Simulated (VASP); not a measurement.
Crystal: Te3MoPt.

```
Te Mo Pt
1.0
     3.54655   -3.59471    0.00000
     3.54655    3.59471    0.00000
     0.00000    0.00000    4.75854
Te Mo Pt
3 1 1
Direct
  0.50000 0.00000 0.00000
  0.00000 0.50000 0.00000
  0.50000 0.50000 0.50000
  0.00000 0.00000 0.50000
  0.50000 0.50000 0.00000
```

The cell was generated, and may not be a known phase.

```yaml
Program: VASP 6.6.1
Task: relaxation of cell and atoms
Functional: PBE
Potentials_or_basis: VASP PAW PBE potentials, release 64 (Te, Mo_sv, Pt)
Cutoff: 600 eV
k_mesh: 4 × 4 × 4
Occupations: gaussian, width 0.1 eV
Spin: no spin polarisation
```

At the start: pressure 15.6 GPa; volume 24.27 Å³/atom.

Q: Where does the relaxation end?

A: Over 8 steps the energy falls by 191.3 meV/atom and the volume is 28.07 Å³/atom (+15.7 %); space group Cmmm (No. 65, to 0.1 Å) before and after.

Step by step:
| step | energy change (eV) | largest force (eV/Å) | pressure (GPa) | volume (Å³) |
| --- | --- | --- | --- | --- |
| 1 | 0.0000 | 0.0000 | 15.61 | 121.33 |
| 2 | -0.1073 | 0.0000 | -8.13 | 167.29 |
| 3 | -0.9453 | 0.0000 | -0.69 | 141.57 |
| 4 | -0.9460 | 0.0000 | -0.47 | 141.13 |
| 5 | -0.9460 | 0.0000 | -0.26 | 140.71 |
| 6 | -0.9562 | 0.0000 | 0.23 | 139.68 |
| 7 | -0.9562 | 0.0000 | 0.25 | 139.65 |
| 8 | -0.9565 | 0.0000 | -0.13 | 140.37 |

Final structure:
```cif
data_structure
_symmetry_space_group_name_H-M 'P 1'
_symmetry_Int_Tables_number 1
_cell_length_a 5.1954
_cell_length_b 5.1954
_cell_length_c 5.2008
_cell_angle_alpha 90.000
_cell_angle_beta 90.000
_cell_angle_gamma 90.694
_cell_volume 140.37
loop_
_atom_site_label
_atom_site_type_symbol
_atom_site_fract_x
_atom_site_fract_y
_atom_site_fract_z
_atom_site_occupancy
Te1 Te 0.50000 0.00000 0.00000 1
Te2 Te 0.00000 0.50000 0.00000 1
Te3 Te 0.50000 0.50000 0.50000 1
Mo1 Mo 0.00000 0.00000 0.50000 1
Pt1 Pt 0.50000 0.50000 0.00000 1
```

Caveat: the volume moved by over 15 % at a fixed basis, so the end points are rough; the highest band isn't always empty, so the run may have too few bands.

Cost: the PBE cell relaxation behind this (5 atoms in its input) needed 3.6 min of wall time on one MPI rank of Intel Xeon 6975P-C (Granite Rapids). The command was `mpirun -np 1 vasp_std > vasp.out`. The host was shared, so the time is rough.

A closer look at the VASP input:

The output of the VASP run above holds a warning:

```
Your highest band is occupied at some k-points! Unless you are
performing a calculation for an insulator or semiconductor, without
unoccupied bands, you have included TOO FEW BANDS!! Please increase
the parameter NBANDS in file INCAR to ensure that the highest band
is unoccupied at all k-points. It is always recommended to include
a few unoccupied bands to accelerate the convergence of
molecular-dynamics runs (even for insulators or semiconductors),
since the presence of unoccupied bands improves wavefunction
prediction and helps to suppress 'band-crossings'.
```

With 25 bands the highest one wasn't always empty. A run without an empty band can't tell whether further states should be occupied, and if they should, its results are off.

The run was repeated with this line in the INCAR, and nothing else changed:

```
NBANDS = 35
```

The warning no longer appears.

|  | first run | second run |
| --- | --- | --- |
| energy per atom, σ → 0 (eV) | -4.1553 | -4.1579 |
| relaxed volume per atom (Å³) | 28.07 | 28.07 |
| relaxed length of the first cell vector (Å) | 5.195 | 5.196 |
| relaxed length of the third cell vector (Å) | 5.201 | 5.199 |

With the change the energy per atom falls by 0.0026 eV. As far as this setting goes, the second run's values are the better ones. But the second run ends far from its input cell, whose plane waves it kept, so it should be relaxed again from there. The other settings and the input cell are as before, and weren't tested.

Both runs used VASP 6.6.1, the later one in a build with local bug fixes that don't change this comparison. The second took 5.7 min on one core of an Intel Xeon 6975P-C, on a shared host.
